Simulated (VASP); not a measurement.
# CsAuBr3: what each functional gives, and what it costs, part 2 of 5

How does the gap of CsAuBr3 depend on the functional? The start is a cell from a database of measured crystal structures.

VASP 6.6.1, plane waves and PAW; the level of theory is named at each step.

So far, least gap on mesh and path (eV): step 2 (bands, level LDA, k 3×3×3) 0.857.

**3. Bands with r2SCAN, k 3×3×3**

This step: r2SCAN; plane waves and PAW (Cs_sv, Au, Br) (VASP 6.6.1).

r2SCAN adds the kinetic-energy density, costs more than a GGA and is run with LASPH.

INCAR reads:

```
SYSTEM = CsAuBr3
PREC = Accurate
ENCUT = 400
EDIFF = 1E-06
NELM = 100
ISMEAR = 0
SIGMA = 0.02
LREAL = .FALSE.
ALGO = Normal
METAGGA = R2SCAN
LASPH = .TRUE.
NBANDS = 65
LORBIT = 11
LWAVE = .FALSE.
LCHARG = .FALSE.
KPAR = 2
NCORE = 4
```

POSCAR reads:

```
CsAuBr3
1.0
   -3.8796000000      3.8796000000      5.6539500000
    3.8796000000     -3.8796000000      5.6539500000
    3.8796000000      3.8796000000     -5.6539500000
Cs Au Br
2 2 6
Direct
    0.7500000000      0.2500000000      0.5000000000
    0.2500000000      0.7500000000      0.5000000000
    0.0000000000      0.0000000000      0.0000000000
    0.5000000000      0.5000000000      0.0000000000
    0.2220000000      0.2220000000      0.4440000000
    0.2220000000      0.7780000000      0.0000000000
    0.7780000000      0.7780000000      0.5560000000
    0.7780000000      0.2220000000      0.0000000000
    0.7122000000      0.7122000000      0.0000000000
    0.2878000000      0.2878000000      0.0000000000
```

KPOINTS reads:

```
Automatic mesh
0
Gamma
3 3 3
0 0 0
```

KPOINTS_OPT reads:

```
Line mode
12
Line-mode
Reciprocal
  0.00000000   0.00000000   0.00000000 GAMMA
  0.00000000   0.00000000   0.50000000 X

  0.00000000   0.00000000   0.50000000 X
 -0.23541817   0.23541817   0.50000000 Y

 -0.23541817   0.23541817   0.50000000 Y
 -0.36770908   0.36770908   0.36770908 S

 -0.36770908   0.36770908   0.36770908 S
  0.00000000   0.00000000   0.00000000 GAMMA

  0.00000000   0.00000000   0.00000000 GAMMA
  0.50000000   0.50000000  -0.50000000 Z

  0.50000000   0.50000000  -0.50000000 Z
  0.36770908   0.63229092  -0.36770908 S1

  0.36770908   0.63229092  -0.36770908 S1
  0.00000000   0.50000000   0.00000000 N

  0.00000000   0.50000000   0.00000000 N
  0.25000000   0.25000000   0.25000000 P

  0.25000000   0.25000000   0.25000000 P
  0.50000000   0.50000000  -0.23541817 Y1

  0.50000000   0.50000000  -0.23541817 Y1
  0.50000000   0.50000000  -0.50000000 Z

  0.00000000   0.00000000   0.50000000 X
  0.25000000   0.25000000   0.25000000 P
```

The projector-augmented-wave data sets are Cs_sv, Au and Br (PBE family, release 64).

On the command line:

```sh
mpirun -np 8 vasp_std
```

Log:

```text
[banner, memory and clock lines left out]
running    8 mpi-ranks, on    1 nodes
 distrk:  each k-point on    4 cores,    2 groups
 distr:  one band on    4 cores,    1 groups

 POSCAR found type information on POSCAR CsAuBr
 POSCAR found :  3 types and      10 ions
 [... a notice as in an earlier step ...]

 LDA part: xc-table for (None), standard interpolation
 POSCAR, INCAR and KPOINTS ok, starting setup
 FFT: planning ... GRIDC
 FFT: planning ... GRID_SOFT
 FFT: planning ... GRID
 WAVECAR not read
 entering main loop
       N       E                     dE             d eps       ncg     rms          rms(c)
DAV:   1     0.254176730129E+03    0.25418E+03   -0.29889E+04   780   0.890E+02
DAV:   2    -0.224215658517E+03   -0.47839E+03   -0.45267E+03   966   0.200E+02
DAV:   3    -0.263624519848E+03   -0.39409E+02   -0.39101E+02   936   0.604E+01
[... 6 lines left out ...]
DAV:  10    -0.241134625702E+03   -0.53704E-03   -0.82194E-03   904   0.417E-01    0.213E-01
DAV:  11    -0.241135205378E+03   -0.57968E-03   -0.13250E-03   879   0.137E-01    0.728E-02
DAV:  12    -0.241135257106E+03   -0.51728E-04   -0.88255E-05   912   0.474E-02    0.344E-02
DAV:  13    -0.241135296528E+03   -0.39422E-04   -0.54102E-05   870   0.399E-02    0.101E-02
DAV:  14    -0.241135297950E+03   -0.14225E-05   -0.54225E-06   912   0.105E-02    0.626E-03
DAV:  15    -0.241135298348E+03   -0.39793E-06   -0.90045E-07   639   0.391E-03
   1 F= -.24113530E+03 E0= -.24113530E+03  d E =-.142769E-40
 Start KPOINTS_OPT (optional k-point list driver)
k-point batch [1-6\132]
       N       E                     dE             ncg
DAV:   1     0.506627377166E+03   -0.11081E+04      780
DAV:   2    -0.241580379309E+04   -0.29224E+04      995
DAV:   3    -0.264750594877E+04   -0.23170E+03      920
DAV:   4    -0.265019818064E+04   -0.26922E+01      920
DAV:   5    -0.265022855531E+04   -0.30375E-01      928
DAV:   6    -0.265022932319E+04   -0.76788E-03      904
DAV:   7    -0.265022934948E+04   -0.26287E-04      944
DAV:   8    -0.265022935045E+04   -0.96895E-06      720
[...]
k-point batch [127-132\132]
       N       E                     dE             ncg
DAV:   1     0.476926151619E+03   -0.76559E+04      780
DAV:   2    -0.245455523277E+04   -0.29315E+04      973
DAV:   3    -0.267015174806E+04   -0.21560E+03      960
DAV:   4    -0.267252521149E+04   -0.23735E+01      944
DAV:   5    -0.267255330070E+04   -0.28089E-01      984
DAV:   6    -0.267255397334E+04   -0.67264E-03      944
DAV:   7    -0.267255399663E+04   -0.23291E-04      984
DAV:   8    -0.267255399736E+04   -0.72611E-06      736
```

Elapsed: 7.8 min, on 8 MPI ranks of Intel Xeon 6975P-C (Granite Rapids), shared host; peak memory 2.3 GiB.

OUTCAR, selected parts (step 3):

```text
The static configuration has the point symmetry D_4h.

 Found      6 irreducible k-points:

   NELECT =      82.0000    total number of electrons

 E-fermi :   0.6531

 k-point     1 :       0.0000    0.0000    0.0000
  band No.  band energies     occupation
    ...
     37      -0.5962      2.00000
     38      -0.1697      2.00000
     39       0.0031      2.00000
     40       0.0474      2.00000
     41       0.0474      2.00000
     42       2.3985      0.00000
     43       3.9174      0.00000
     44       5.6079      0.00000
     45       5.9861      0.00000
     46       6.0662      0.00000
    ...

 k-point     2 :       0.3333   -0.0000    0.0000
  band No.  band energies     occupation
    ...
     37      -0.4183      2.00000
     38      -0.3403      2.00000
     39      -0.1551      2.00000
     40      -0.0483      2.00000
     41       0.4651      2.00000
     42       1.7695      0.00000
     43       4.2046      0.00000
     44       5.6163      0.00000
     45       6.2873      0.00000
     46       6.5685      0.00000
    ...

  Total        3.3105496      3.3105496      2.9820484      0.0000000     -0.0000000      0.0000000
  in kB       15.5820584     15.5820584     14.0358724      0.0000000     -0.0000000      0.0000000
  external PRESSURE =      15.0666631 kB  Pullay stress =       0.0000000 kB

 POSITION                                       TOTAL-FORCE (eV/Angst)
 -----------------------------------------------------------------------------------
      0.00000      3.87960      2.82698         0.000000      0.000000     -0.000000
      3.87960      0.00000      2.82698         0.000000      0.000000     -0.000000
      0.00000      0.00000      0.00000         0.000000      0.000000     -0.000000
      0.00000      0.00000      5.65395         0.000000      0.000000     -0.000000
      1.72254      1.72254      0.00000         0.392315      0.392315     -0.000000
      2.15706     -2.15706      5.65395        -0.392315      0.392315     -0.000000
      2.15706      2.15706      5.65395        -0.392315     -0.392315     -0.000000
     -2.15706      2.15706      5.65395         0.392315     -0.392315     -0.000000
      0.00000      0.00000      8.05349        -0.000000      0.000000      0.361194
      0.00000      0.00000      3.25441         0.000000      0.000000     -0.361194
 -----------------------------------------------------------------------------------
    total drift:                                0.000000      0.000000      0.000000

  FREE ENERGIE OF THE ION-ELECTRON SYSTEM (eV)
  ---------------------------------------------------
  free  energy   TOTEN  =      -241.1352983481 eV

  energy  without entropy=     -241.1352983481  energy(sigma->0) =     -241.13529835

 total charge
# of ion       s       p       d       tot
------------------------------------------
    1        1.857   4.719   0.016   6.593
    2        1.857   4.719   0.016   6.593
    3        0.592   0.420   8.679   9.690
    4        0.583   0.266   8.818   9.667
    5        1.615   3.241   0.028   4.885
    6        1.615   3.241   0.028   4.885
    7        1.615   3.241   0.028   4.885
    8        1.615   3.241   0.028   4.885
    9        1.604   3.276   0.028   4.908
   10        1.604   3.276   0.028   4.908
--------------------------------------------------
tot         14.560  29.642  17.699  61.901

[... 8 parts as in an earlier step ...]

[... 5 further parts left out ...]
```

The PAW data sets were made with PBE, which is usual practice but a small mismatch for other functionals.

Numbers from this step:

```
SCF cycles                        : 15
free energy (TOTEN)               : -241.1353 eV
Fermi energy                      : 0.6531 eV
pressure                          : 1.507 GPa
least gap on mesh and path        : 0.9314 eV
least direct gap on mesh and path : 0.9455 eV
conduction bottom at k            : 0, 0.5, 0
```

Electronic bands along the path, in eV, zero at the valence-band top; v1 is the highest filled band, c1 the lowest empty one:

| point | v4 | v3 | v2 | v1 | c1 | c2 | c3 | c4 |
| --- | --- | --- | --- | --- | --- | --- | --- | --- |
| Γ | -0.79 | -0.61 | -0.57 | -0.57 | 1.78 | 3.30 | 4.99 | 5.37 |
| 0.45 of the way | -0.94 | -0.68 | -0.59 | -0.31 | 1.43 | 3.57 | 5.44 | 5.69 |
| X | -1.15 | -0.97 | -0.78 | -0.61 | 1.91 | 4.82 | 6.14 | 6.20 |
| 0.45 of the way | -1.06 | -0.97 | -0.77 | -0.63 | 1.74 | 4.87 | 5.67 | 6.29 |
| Y | -0.95 | -0.74 | -0.68 | -0.47 | 1.34 | 5.04 | 5.12 | 6.55 |
| 0.55 of the way | -0.93 | -0.73 | -0.68 | -0.48 | 1.31 | 4.92 | 5.07 | 6.46 |
| S | -0.92 | -0.73 | -0.68 | -0.57 | 1.33 | 4.87 | 5.02 | 6.37 |
| 0.45 of the way | -0.93 | -0.71 | -0.62 | 0.00 | 1.01 | 3.65 | 5.33 | 5.81 |
| Γ | -0.79 | -0.61 | -0.57 | -0.57 | 1.78 | 3.30 | 4.99 | 5.37 |
| 0.45 of the way | -0.81 | -0.79 | -0.69 | -0.69 | 1.78 | 3.43 | 5.30 | 5.77 |
| Z | -1.24 | -0.80 | -0.69 | -0.69 | 1.78 | 4.75 | 6.05 | 6.23 |
| 0.45 of the way | -1.03 | -0.83 | -0.70 | -0.69 | 1.67 | 4.77 | 5.77 | 6.12 |
| S1 | -0.92 | -0.73 | -0.68 | -0.57 | 1.33 | 4.87 | 5.02 | 6.37 |
| 0.45 of the way | -0.99 | -0.78 | -0.68 | -0.26 | 1.08 | 4.48 | 4.57 | 6.35 |
| N | -0.94 | -0.85 | -0.68 | -0.10 | 0.93 | 4.10 | 4.32 | 6.12 |
| 0.45 of the way | -1.00 | -0.88 | -0.73 | -0.72 | 1.42 | 4.29 | 4.76 | 6.38 |
| P | -1.15 | -0.97 | -0.79 | -0.79 | 1.77 | 4.63 | 5.54 | 6.71 |
| 0.45 of the way | -1.08 | -0.97 | -0.80 | -0.69 | 1.69 | 4.71 | 5.32 | 6.43 |
| Y1 | -0.95 | -0.74 | -0.68 | -0.47 | 1.34 | 5.04 | 5.12 | 6.55 |
| 0.45 of the way | -0.87 | -0.71 | -0.71 | -0.70 | 1.50 | 4.83 | 5.50 | 6.27 |
| Z | -1.24 | -0.80 | -0.69 | -0.69 | 1.78 | 4.75 | 6.05 | 6.23 |
| jump to X | -1.15 | -0.97 | -0.78 | -0.61 | 1.91 | 4.82 | 6.14 | 6.20 |
| 0.45 of the way | -1.13 | -0.97 | -0.81 | -0.66 | 1.85 | 4.75 | 5.74 | 6.32 |
| P | -1.15 | -0.97 | -0.79 | -0.79 | 1.77 | 4.63 | 5.54 | 6.71 |

Of the projections kept (Cs, Au, Br), the largest for each band there; the rest of the weight can lie on other orbitals:

| point | v4 | v3 | v2 | v1 | c1 | c2 | c3 | c4 |
| --- | --- | --- | --- | --- | --- | --- | --- | --- |
| Γ | Br 1.00 | Au 0.79 | Br 0.74 | Br 0.74 | Br 0.54 | Au 0.52 | Br 0.55 | Cs 0.73 |
| X | Br 0.70 | Br 0.75 | Br 0.54 | Br 0.76 | Br 0.52 | Au 0.52 | Au 0.54 | Cs 0.47 |
| Y | Br 0.90 | Br 0.55 | Br 0.65 | Au 0.57 | Br 0.54 | Au 0.54 | Au 0.55 | Cs 0.39 |
| S | Br 1.00 | Br 0.57 | Br 0.59 | Au 0.60 | Br 0.54 | Au 0.55 | Au 0.56 | Br 0.43 |
| Γ | Br 1.00 | Au 0.79 | Br 0.74 | Br 0.74 | Br 0.54 | Au 0.52 | Br 0.55 | Cs 0.73 |
| Z | Br 0.67 | Br 1.00 | Br 0.57 | Br 0.57 | Br 0.54 | Au 0.54 | Br 0.42 | Au 0.54 |

Force by atom:

| atom | x (eV/Å) | y (eV/Å) | z (eV/Å) | size |
| --- | --- | --- | --- | --- |
| Cs1 | 0.000 | 0.000 | 0.000 | 0.000 |
| Cs2 | 0.000 | 0.000 | 0.000 | 0.000 |
| Au3 | 0.000 | 0.000 | 0.000 | 0.000 |
| Au4 | 0.000 | 0.000 | 0.000 | 0.000 |
| Br5 | 0.392 | 0.392 | 0.000 | 0.555 |
| Br6 | -0.392 | 0.392 | 0.000 | 0.555 |
| Br7 | -0.392 | -0.392 | 0.000 | 0.555 |
| Br8 | 0.392 | -0.392 | 0.000 | 0.555 |
| Br9 | 0.000 | 0.000 | 0.361 | 0.361 |
| Br10 | 0.000 | 0.000 | -0.361 | 0.361 |

The gap is 0.93 eV, indirect. The direct gap lies only 0.014 eV higher. Against LDA that is +0.07 eV; this run took 3.2 times the core time.

**4. Bands with TB-mBJ, k 3×3×3**

This step: TB-mBJ; plane waves and PAW (Cs_sv, Au, Br) (VASP 6.6.1).

TB-mBJ is a local potential fitted to gaps: it costs far less than a hybrid but gives no energy.

INCAR, as its differences from that of step 3:

```diff
@@ -4,3 +4,3 @@
 EDIFF = 1E-06
-NELM = 100
+NELM = 150
 ISMEAR = 0
@@ -9,3 +9,3 @@
 ALGO = Normal
-METAGGA = R2SCAN
+METAGGA = MBJ
 LASPH = .TRUE.
```

POSCAR is that of step 3.

KPOINTS is that of step 3.

KPOINTS_OPT is that of step 3.

On the command line:

```sh
mpirun -np 8 vasp_std
```

Log:

```text
[... set-up lines as in an earlier step ...]
 entering main loop
       N       E                     dE             d eps       ncg     rms          rms(c)
DAV:   1     0.410010527022E+04    0.41001E+04   -0.29521E+04   780   0.872E+02
DAV:   2     0.362520022939E+04   -0.47491E+03   -0.45138E+03   990   0.198E+02
DAV:   3     0.358749720708E+04   -0.37703E+02   -0.37404E+02   936   0.582E+01
DAV:   4     0.358707704652E+04   -0.42016E+00   -0.41971E+00   920   0.700E+00
[...]
DAV:   8     0.358657666712E+04    0.35414E+00   -0.21992E-01   863   0.177E+00    0.295E+01
DAV:   9     0.358761523835E+04    0.10386E+01   -0.55078E-01   896   0.395E+00    0.336E+01
DAV:  10     0.358830642042E+04    0.69118E+00   -0.97693E+00   866   0.148E+01    0.564E+01
[... 130 further cycles ...]
DAV: 141     0.334223433723E+04   -0.22683E+03   -0.16277E+03  1088   0.180E+02    0.180E+02
DAV: 142     0.355990645742E+04    0.21767E+03   -0.17116E+03   804   0.112E+02    0.272E+02
DAV: 143     0.356084716450E+04    0.94071E+00   -0.51532E+02   918   0.735E+01    0.297E+02
DAV: 144     0.355978250741E+04   -0.10647E+01   -0.46867E+02   861   0.628E+01    0.222E+02
[...]
DAV: 148     0.338830954023E+04   -0.18386E+03   -0.11313E+03  1211   0.153E+02    0.134E+02
DAV: 149     0.355165486919E+04    0.16335E+03   -0.15802E+03   806   0.115E+02    0.272E+02
DAV: 150     0.355103972997E+04   -0.61514E+00   -0.52583E+02   885   0.707E+01
 -----------------------------------------------------------------------------
|                                                                             |
|           W    W    AA    RRRRR   N    N  II  N    N   GGGG   !!!           |
|           W    W   A  A   R    R  NN   N  II  NN   N  G    G  !!!           |
|           W    W  A    A  R    R  N N  N  II  N N  N  G       !!!           |
|           W WW W  AAAAAA  RRRRR   N  N N  II  N  N N  G  GGG   !            |
|           WW  WW  A    A  R   R   N   NN  II  N   NN  G    G                |
|           W    W  A    A  R    R  N    N  II  N    N   GGGG   !!!           |
|                                                                             |
|     The electronic self-consistency was not achieved in the given           |
|     number of steps (NELM). The forces and other quantities evaluated       |
|     might not be reliable so examine the results carefully. If you find     |
|     spurious results, we suggest increasing NELM, if you were close to      |
|     convergence or switching to a different ALGO or adjusting the           |
|     density mixing parameters otherwise.                                    |
|                                                                             |
 -----------------------------------------------------------------------------

   1 F= 0.35510397E+04 E0= 0.35510413E+04  d E =-.322717E-02
 Start KPOINTS_OPT (optional k-point list driver)
k-point batch [1-6\132]
       N       E                     dE             ncg
DAV:   1     0.716632085178E+03   -0.89805E+03      836
DAV:   2    -0.342688795137E+04   -0.41435E+04      998
DAV:   3    -0.385976244187E+04   -0.43287E+03     1046
DAV:   4    -0.387149054379E+04   -0.11728E+02     1032
DAV:   5    -0.387222337738E+04   -0.73283E+00     1251
DAV:   6    -0.387223013378E+04   -0.67564E-02     1072
DAV:   7    -0.387223053201E+04   -0.39823E-03     1248
DAV:   8    -0.387223053815E+04   -0.61336E-05     1020
DAV:   9    -0.387223053837E+04   -0.22368E-06      750
[...]
k-point batch [127-132\132]
       N       E                     dE             ncg
DAV:   1     0.536410415336E+03   -0.75964E+04      868
DAV:   2    -0.347789859027E+04   -0.40143E+04     1016
DAV:   3    -0.386865928775E+04   -0.39076E+03     1062
DAV:   4    -0.387964796504E+04   -0.10989E+02     1088
DAV:   5    -0.388018762437E+04   -0.53966E+00     1232
DAV:   6    -0.388020115257E+04   -0.13528E-01     1176
DAV:   7    -0.388020142809E+04   -0.27552E-03     1256
DAV:   8    -0.388020143377E+04   -0.56735E-05     1032
DAV:   9    -0.388020143391E+04   -0.14686E-06      800
```

Run time: 7.3 min. Hardware: 8 MPI ranks; peak memory 2.3 GiB.

From OUTCAR (step 4):

```text
 k-point     1 :       0.0000    0.0000    0.0000
  band No.  band energies     occupation
    ...
     37       2.6394      2.00000
     38       2.6458      2.00000
     39       2.9443      2.00000
     40       3.4824      1.80793
     41       3.4864      1.69256
     42       3.8707      0.00000
     43       6.5593      0.00000
     44       9.4705      0.00000
     45       9.9720      0.00000
     46      10.0048      0.00000
    ...

  Total      239.2728952    239.2728952    262.5784770      0.0000000      0.0000000      0.0000000
  in kB     1126.2070217   1126.2070217   1235.9014770      0.0000000      0.0000000      0.0000000
  external PRESSURE =    1162.7718401 kB  Pullay stress =       0.0000000 kB

 POSITION                                       TOTAL-FORCE (eV/Angst)
 -----------------------------------------------------------------------------------
      0.00000      3.87960      2.82698        -0.000000      0.000000      0.000000
      3.87960      0.00000      2.82698        -0.000000      0.000000      0.000000
      0.00000      0.00000      0.00000        -0.000000      0.000000      0.000000
      0.00000      0.00000      5.65395        -0.000000      0.000000      0.000000
      1.72254      1.72254      0.00000         2.544350      2.544350      0.000000
      2.15706     -2.15706      5.65395        -2.544350      2.544350     -0.000000
      2.15706      2.15706      5.65395        -2.544350     -2.544350     -0.000000
     -2.15706      2.15706      5.65395         2.544350     -2.544350      0.000000
      0.00000      0.00000      8.05349        -0.000000      0.000000     -0.162846
      0.00000      0.00000      3.25441        -0.000000      0.000000      0.162846
 -----------------------------------------------------------------------------------
    total drift:                                0.000000      0.000000      0.000000

  FREE ENERGIE OF THE ION-ELECTRON SYSTEM (eV)
  ---------------------------------------------------
  free  energy   TOTEN  =      3551.0397299729 eV

  energy  without entropy=     3551.0429571390  energy(sigma->0) =     3551.04134356

[... 8 parts as in an earlier step ...]

[... 11 further parts left out ...]
[key lines of the parts left out:]
E-fermi :   3.5008
```

EDIFF was not reached within NELM cycles, so the run counts as unconverged.

**Getting the failed run to converge**

The band run in step 4 didn't reach self-consistency in the 150 steps that NELM allowed. Late in its longest cycle it stood at:

```text
DAV: 148     0.338830954023E+04   -0.18386E+03   -0.11313E+03  1211   0.153E+02    0.134E+02
DAV: 149     0.355165486919E+04    0.16335E+03   -0.15802E+03   806   0.115E+02    0.272E+02
DAV: 150     0.355103972997E+04   -0.61514E+00   -0.52583E+02   885   0.707E+01
```

VASP says so:

```text
 -----------------------------------------------------------------------------
|                                                                             |
|           W    W    AA    RRRRR   N    N  II  N    N   GGGG   !!!           |
|           W    W   A  A   R    R  NN   N  II  NN   N  G    G  !!!           |
|           W    W  A    A  R    R  N N  N  II  N N  N  G       !!!           |
|           W WW W  AAAAAA  RRRRR   N  N N  II  N  N N  G  GGG   !            |
|           WW  WW  A    A  R   R   N   NN  II  N   NN  G    G                |
|           W    W  A    A  R    R  N    N  II  N    N   GGGG   !!!           |
|                                                                             |
|     The electronic self-consistency was not achieved in the given           |
|     number of steps (NELM). The forces and other quantities evaluated       |
|     might not be reliable so examine the results carefully. If you find     |
|     spurious results, we suggest increasing NELM, if you were close to      |
|     convergence or switching to a different ALGO or adjusting the           |
|     density mixing parameters otherwise.                                    |
|                                                                             |
 -----------------------------------------------------------------------------
```

The first run and the new tries:

| run | outcome | wall time |
| --- | --- | --- |
| first run | not converged after 150 cycles | 7.3 min |
| the same settings | not converged after 150 cycles | 9.8 min |
| gentler mixing of the density and more electronic steps | stopped with an error | 12 min |
| the data sets Cs_sv_GW + Au_sv_GW + Br_GW at 520 eV and more electronic steps | not converged after 300 cycles | 2.9 h |
| the data sets Cs_sv_GW + Au_sv_GW + Br_sv_GW at 520 eV and more electronic steps | converged after 100 cycles | 51 min |

The first run was on 8 MPI ranks of Intel Xeon 6975P-C (Granite Rapids), shared host. The new runs used another build of VASP 6.6.1, on 8 MPI ranks of AMD EPYC (Zen 3) in a virtual machine, shared host. The input that worked differs from the first in these lines:

```diff
-ENCUT = 400
+ENCUT = 520
-NELM = 150
+NELM = 300
-NBANDS = 65
```

Started by `mpirun -np 8 vasp_std`, it ends with:

```text
DAV:  98     0.359694115638E+04    0.69943E-05   -0.79111E-08   816   0.327E-02    0.318E-03
DAV:  99     0.359694116582E+04    0.94358E-05   -0.68038E-08   816   0.316E-02    0.375E-03
DAV: 100     0.359694116534E+04   -0.47724E-06   -0.62457E-08   816   0.310E-02
   1 F= 0.35969412E+04 E0= 0.35969412E+04  d E =-.218999-106
```

Among its results: gap 0.788 eV. The run that converged has the data sets Cs_sv_GW, Au_sv_GW and Br_sv_GW in place of Cs_sv, Au and Br. Gentler mixing on the first data sets didn't help. The new run's energies have another zero than those of runs on the first data sets.

(Continued in part 3 of 5.)

[Lines on the potential files, build, host, timing and source positions are cut from VASP's logs without a mark.]

[Logs are printed without paths, hosts, clocks, repeated set-up lines and the standing remarks that a program may print on its own settings, such as how far it seeks lower states.]

[Hosts, paths, dates, database ids (printed as entryN), source tags and the programs' standing remarks are cut or masked in the printed files.]

[In band tables of VASP the shares of atoms and orbitals are scaled to a sum of 1 inside the atoms' spheres.]
